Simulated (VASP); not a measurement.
WC:

```xyz
2
Lattice="2.9065 0.0000 0.0000 -1.4532 2.5171 0.0000 0.0000 0.0000 2.8366" Properties=species:S:1:pos:R:3 pbc="T T T"
W     0.0000    0.0000    0.0000
C     1.4533    0.8390    1.4183
```

- Program: VASP 6.6.1
- Task: relaxation of cell and atoms
- Functional: PBE
- Potentials or basis: VASP PAW PBE potentials, recommended
- Cutoff: 200 eV
- k mesh: 18 × 18 × 14
- Occupations: gaussian, width 0.1 eV
- Spin: no spin polarisation

At the start: pressure -23.3 GPa; volume 10.38 Å³/atom.

Where does the relaxation end?

After 10 steps the energy has fallen by 36.3 meV/atom and the volume is 9.90 Å³/atom (-4.6 %); space group P-6m2 (No. 187).

The path:
```
step  energy change (eV)  largest force (eV/Å)  pressure (GPa)  volume (Å³)
   1              0.0000                0.0000          -23.28        20.75
   2              1.0983                0.0000          132.77        16.55
   3             -0.0715                0.0000           -1.89        19.87
   4             -0.0719                0.0000           -0.26        19.81
   5             -0.0719                0.0000            0.24        19.79
   6             -0.0714                0.0000            0.19        19.78
   7             -0.0726                0.0000            0.20        19.78
   8             -0.0726                0.0000            0.21        19.78
   9             -0.0726                0.0000           -0.54        19.81
  10             -0.0726                0.0000            0.01        19.79
```

Final structure:
```
CELL_PARAMETERS angstrom
2.85606 0.00000 0.00000
-1.42803 2.47342 0.00000
0.00000 0.00000 2.80159
ATOMIC_POSITIONS crystal
W 0.00000 0.00000 0.00000
C 0.66667 0.33333 0.50000
```

The PBE cell relaxation behind this (2 atoms in its input) needed 38 s of wall time on one MPI rank of Intel Xeon 6975P-C (Granite Rapids). The command was `mpirun -np 1 vasp_std > vasp.out`. The host was shared with other jobs.

Refining the calculation:

A setting needs another look in the VASP run above. ENCUT = 200 eV lies below the default cutoff (ENMAX) of the C potential. An incomplete basis shows most in the stress, where it acts as a false pressure (Pulay stress), and so also in a relaxed cell. The usual choice for stresses is about 1.3 times the largest ENMAX.

The run was repeated with this line in the INCAR, all else as before:

```
ENCUT = 520
```

|  | first run | second run |
| --- | --- | --- |
| relaxed volume per atom (Å³) | 9.90 | 10.55 |
| relaxed length of the first cell vector (Å) | 2.856 | 2.924 |
| relaxed length of the third cell vector (Å) | 2.802 | 2.850 |

With the change the relaxed volume per atom grows by 0.65 Å³ (6.6 %). As far as this setting goes, the second run's values are the better ones. The other settings and the input cell are as before, and weren't tested.

Both runs used VASP 6.6.1, the later one in a build with local bug fixes that don't change this comparison. The second took 119 s on one core of an Intel Xeon 6975P-C, on a shared host.
